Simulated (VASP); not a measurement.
# A VASP study of GaN (AM05): structure first, properties next, part 3 of 3

How well does AM05 reproduce what experiment finds for GaN? The cell is relaxed first, and properties follow on it. The start is a cell from a database of measured crystal structures.

VASP 6.6.1, plane waves and PAW; the level of theory is named at each step.

So far, gap on the k-mesh (eV): step 2 (relaxing cell and atoms (AM05)) 2.02; step 6 (density of states (AM05)) 2.02; step 9 (optical spectrum (AM05)) 2.02; step 10 (core levels (AM05)) 2.02; step 12 (starting orbitals for the hybrid) 2.01.

The database entry behind the starting cell differs from later determinations by our own check (thin film, about 0.3 % long), so it need not match the best structure at ambient conditions.

### Step 14. Band structure (TB-mBJ)

This step: TB-mBJ; plane waves and PAW (Ga_d, N) (VASP 6.6.1).

The mesh alone shows little of the dispersion and can miss band extrema, so KPOINTS_OPT adds a path through the symmetry points after the self-consistent cycle. TB-mBJ is a local potential fitted to gaps: it costs far less than a hybrid but gives no energy.

Contents of INCAR:

```
SYSTEM = GaN
PREC = Accurate
ENCUT = 520
EDIFF = 1E-06
NELM = 150
ISMEAR = 0
SIGMA = 0.05
LREAL = .FALSE.
ALGO = Normal
METAGGA = MBJ
LASPH = .TRUE.
NBANDS = 32
LORBIT = 11
LWAVE = .FALSE.
LCHARG = .FALSE.
KPAR = 4
```

Contents of POSCAR:

```
GaN
1.0
    3.1804015281      0.0000000000      0.0000000000
   -1.5902007640      2.7543085176      0.0000000000
    0.0000000000      0.0000000000      5.1773553217
Ga N
2 2
Direct
    0.6666666667      0.3333333333      0.5915912693
    0.3333333333      0.6666666667      0.0915912693
    0.6666666667      0.3333333333      0.9684087307
    0.3333333333      0.6666666667      0.4684087307
```

Contents of KPOINTS:

```
Automatic mesh
0
Gamma
8 8 5
0 0 0
```

Contents of KPOINTS_OPT:

```
Line mode
16
Line-mode
Reciprocal
  0.00000000   0.00000000   0.00000000 GAMMA
  0.50000000   0.00000000   0.00000000 M

  0.50000000   0.00000000   0.00000000 M
  0.33333333   0.33333333   0.00000000 K

  0.33333333   0.33333333   0.00000000 K
  0.00000000   0.00000000   0.00000000 GAMMA

  0.00000000   0.00000000   0.00000000 GAMMA
  0.00000000   0.00000000   0.50000000 A

  0.00000000   0.00000000   0.50000000 A
  0.50000000   0.00000000   0.50000000 L

  0.50000000   0.00000000   0.50000000 L
  0.33333333   0.33333333   0.50000000 H

  0.33333333   0.33333333   0.50000000 H
  0.00000000   0.00000000   0.50000000 A

  0.50000000   0.00000000   0.50000000 L
  0.50000000   0.00000000   0.00000000 M

  0.33333333   0.33333333   0.00000000 K
  0.33333333   0.33333333   0.50000000 H
```

The projector-augmented-wave data sets are Ga_d and N (PBE family, release 64).

Command:

```
$ mpirun -np 4 vasp_std
```

The job ended after 1.9 min (4 MPI ranks of AMD EPYC 7R43, shared host; peak memory 0.74 GiB).

This functional is a potential without an energy, so its energies, forces and stress mean nothing and are not read.

Numbers from this step:

| Quantity | Value |
| --- | --- |
| SCF cycles | 58 |
| bands | 32 |
| irreducible k-points | 30 |
| Fermi energy | 6.155 eV |
| least gap on mesh and path | 3.136 eV |
| least direct gap on mesh and path | 3.136 eV |

Electronic bands along the path, in eV, zero at the valence-band top; v1 is the highest filled band, c1 the lowest empty one:

| point | v4 | v3 | v2 | v1 | c1 | c2 | c3 | c4 |
| --- | --- | --- | --- | --- | --- | --- | --- | --- |
| Γ | -0.97 | -0.03 | 0.00 | 0.00 | 3.14 | 5.72 | 10.68 | 11.39 |
| 0.47 of the way | -2.38 | -1.77 | -0.56 | -0.42 | 5.28 | 7.39 | 8.90 | 9.98 |
| M | -3.87 | -2.58 | -1.96 | -0.94 | 6.52 | 6.87 | 7.34 | 10.14 |
| 0.47 of the way | -3.84 | -3.23 | -2.11 | -1.66 | 6.97 | 7.83 | 7.85 | 9.97 |
| K | -4.85 | -2.74 | -2.74 | -2.51 | 6.53 | 9.26 | 9.26 | 9.78 |
| 0.47 of the way | -3.62 | -2.36 | -1.07 | -0.93 | 6.35 | 8.25 | 8.69 | 9.02 |
| Γ | -0.97 | -0.03 | 0.00 | 0.00 | 3.14 | 5.72 | 10.68 | 11.39 |
| 0.47 of the way | -0.85 | -0.85 | -0.13 | -0.13 | 4.11 | 5.79 | 10.28 | 11.12 |
| A | -0.49 | -0.49 | -0.49 | -0.49 | 5.51 | 5.51 | 9.90 | 9.90 |
| 0.47 of the way | -1.84 | -1.84 | -1.13 | -1.13 | 6.54 | 6.54 | 9.09 | 9.09 |
| L | -1.82 | -1.82 | -1.77 | -1.77 | 5.78 | 5.78 | 9.22 | 9.22 |
| 0.47 of the way | -2.83 | -2.83 | -1.50 | -1.50 | 6.59 | 6.59 | 9.55 | 9.55 |
| H | -3.84 | -3.84 | -1.39 | -1.39 | 7.80 | 7.80 | 8.63 | 8.63 |
| 0.47 of the way | -2.06 | -2.06 | -1.67 | -1.67 | 6.94 | 6.94 | 9.21 | 9.21 |
| A | -0.49 | -0.49 | -0.49 | -0.49 | 5.51 | 5.51 | 9.90 | 9.90 |
| jump to L | -1.82 | -1.82 | -1.77 | -1.77 | 5.78 | 5.78 | 9.22 | 9.22 |
| 0.47 of the way | -2.94 | -2.34 | -1.52 | -1.25 | 5.61 | 6.51 | 9.04 | 9.17 |
| M | -3.87 | -2.58 | -1.96 | -0.94 | 6.52 | 6.87 | 7.34 | 10.14 |
| jump to K | -4.85 | -2.74 | -2.74 | -2.51 | 6.53 | 9.26 | 9.26 | 9.78 |
| 0.53 of the way | -4.55 | -3.00 | -1.95 | -1.95 | 7.32 | 8.49 | 8.49 | 9.51 |
| H | -3.84 | -3.84 | -1.39 | -1.39 | 7.80 | 7.80 | 8.63 | 8.63 |

Of the projections kept (Ga, N), the largest for each band there; the rest of the weight can lie on other orbitals:

| point | v4 | v3 | v2 | v1 | c1 | c2 | c3 | c4 |
| --- | --- | --- | --- | --- | --- | --- | --- | --- |
| Γ | N 0.74 | N 0.78 | N 0.77 | N 0.77 | N 0.56 | Ga 0.73 | N 0.79 | Ga 1.00 |
| M | N 0.61 | N 0.70 | N 0.68 | N 0.74 | Ga 0.90 | Ga 0.61 | Ga 0.59 | N 0.59 |
| K | Ga 0.50 | N 0.66 | N 0.66 | N 0.67 | Ga 0.91 | N 0.51 | N 0.51 | N 0.66 |
| Γ | N 0.74 | N 0.78 | N 0.77 | N 0.77 | N 0.56 | Ga 0.73 | N 0.79 | Ga 1.00 |
| A | N 0.75 | N 0.75 | N 0.75 | N 0.75 | N 0.54 | N 0.54 | Ga 0.66 | Ga 0.66 |
| L | N 0.71 | N 0.71 | N 0.71 | N 0.71 | Ga 0.74 | Ga 0.74 | Ga 0.82 | Ga 0.82 |

The gap moves by +1.12 eV against AM05.

### Step 15. Results

```json
{
 "relaxed volume": "11.34 Å³/atom",
 "relaxed conventional cell a, b, c": "3.180, 3.180, 5.177 Å; angles 90.0, 90.0, 120.0°",
 "space group after relaxing, within 0.02 Å": "P6_3mc (No. 186)",
 "band gap": "2.02 eV, direct",
 "gap among the points of the DOS mesh alone, an upper bound": "2.02 eV",
 "static dielectric constant from modes and Born charges, mean": "10.4",
 "electronic dielectric constant, mean": "5.72",
 "highest zone-centre mode": "678 cm⁻¹",
 "bulk modulus (Hill)": "184 GPa",
 "shear modulus (Hill)": "109 GPa",
 "Debye temperature from the elastic constants": "621 K",
 "strongest peak of ε2, mean over directions": "7.98 eV",
 "ε1 at zero frequency, no local fields, mean": "5.85",
 "shallowest level of the frozen cores": "Ga1 3p, 92.7 eV deep",
 "band gap (AM05 + SOC)": "2.01 eV, direct",
 "band gap (HSE06)": "3.27 eV, direct",
 "band gap (TB-mBJ)": "3.14 eV, direct"
}
```

What this shows: With AM05, GaN relaxes to 11.34 Å³/atom in space group P6_3mc (held by the symmetry of the run) and has a direct gap of 2.02 eV (3.27 eV with HSE06). Against the listed cell the volume lies -1.6 % (a -0.5 %, c -0.6 %). Vibrations at Γ (AM05): The highest mode in this list at Γ, 677.6 cm⁻¹, is mostly motion of N (100 % of the kinetic energy). Band structure (AM05 + SOC): The path shows a direct gap of 2.01 eV (valence top at Γ, conduction bottom at Γ). Band structure (HSE06): The path shows a direct gap of 3.27 eV (valence top at Γ, conduction bottom at Γ). Band structure (TB-mBJ): The path shows a direct gap of 3.14 eV (valence top at Γ, conduction bottom at Γ). The other levels ran on the cell relaxed with AM05, and without spin-orbit coupling unless named. LASPH was switched on together with spin-orbit coupling, so shifts put down to the coupling hold both changes. Semilocal functionals usually underestimate gaps. Modes at Γ alone can't show that the crystal is stable at other wave vectors, and the LO-TO splitting is not included. No search among competing phases was made, and a listed structure need not be the one stable at ambient conditions. All values are for a static lattice at zero temperature.

Computed beside measured:

| quantity | measured | AM05 | AM05, spin-orbit coupling | HSE06 | TB-mBJ |
| --- | --- | --- | --- | --- | --- |
| lattice constant a (Å) | 3.189 | 3.180 (-0.3 %) | - | - | - |
| lattice constant c (Å) | 5.186 | 5.177 (-0.2 %) | - | - | - |
| band gap (direct gap) (eV) | 3.503 | 2.02 (-1.49 eV) | 2.01 (-1.49 eV) | 3.27 (-0.24 eV) | 3.14 (-0.37 eV) |
| static dielectric constant (mean of the tensor) | 8.9 | 10.40 (+16.8 %) | - | - | - |
| Raman mode, E2(high) (cm⁻¹) | 570 | 547 (-4.0 %) | - | - | - |

Cost of the run behind each band gap, in core time: AM05 3.9 min, AM05, spin-orbit coupling 12 min, HSE06 2 h, TB-mBJ 7.7 min.

Measured values from arxiv:1710.05670 (2017), pmc:6823545 (2019), arxiv:cond-mat/0501724 (2005) and arxiv:1601.01883 (2016).

How well it matches: The lattice constant a is off by -0.3 %: good agreement. The lattice constant c is off by -0.2 %: good agreement. For the band gap, of the levels listed nearest comes HSE06 (-0.24 eV, good agreement) and farthest AM05, spin-orbit coupling (-1.49 eV, a clear miss). Zero-point and thermal motion shift the measured gap. The static dielectric constant is off by +16.8 %: fair agreement. The Raman mode is off by -4.0 %: fair agreement. The grades are ours: good and fair within 0.7 and 1.5 % for the lattice constant a, 0.8 and 2 % for the lattice constant c, 10 and 25 % for the static dielectric constant and 3 and 7 % for the Raman mode. Zero-point motion and thermal expansion (measured at up to 300 K) are not in the computed lattice constants, static dielectric constant and Raman mode.

[Lines on the potential files, build, host, timing and source positions are cut from VASP's logs without a mark.]

[Logs are printed without paths, hosts, clocks, repeated set-up lines and the standing remarks that a program may print on its own settings, such as how far it seeks lower states.]

[Hosts, paths, dates, database ids (printed as entryN), source tags and the programs' standing remarks are cut or masked in the printed files.]

[A measured line is paired with the nearest computed mode of its activity, which favours agreement.]
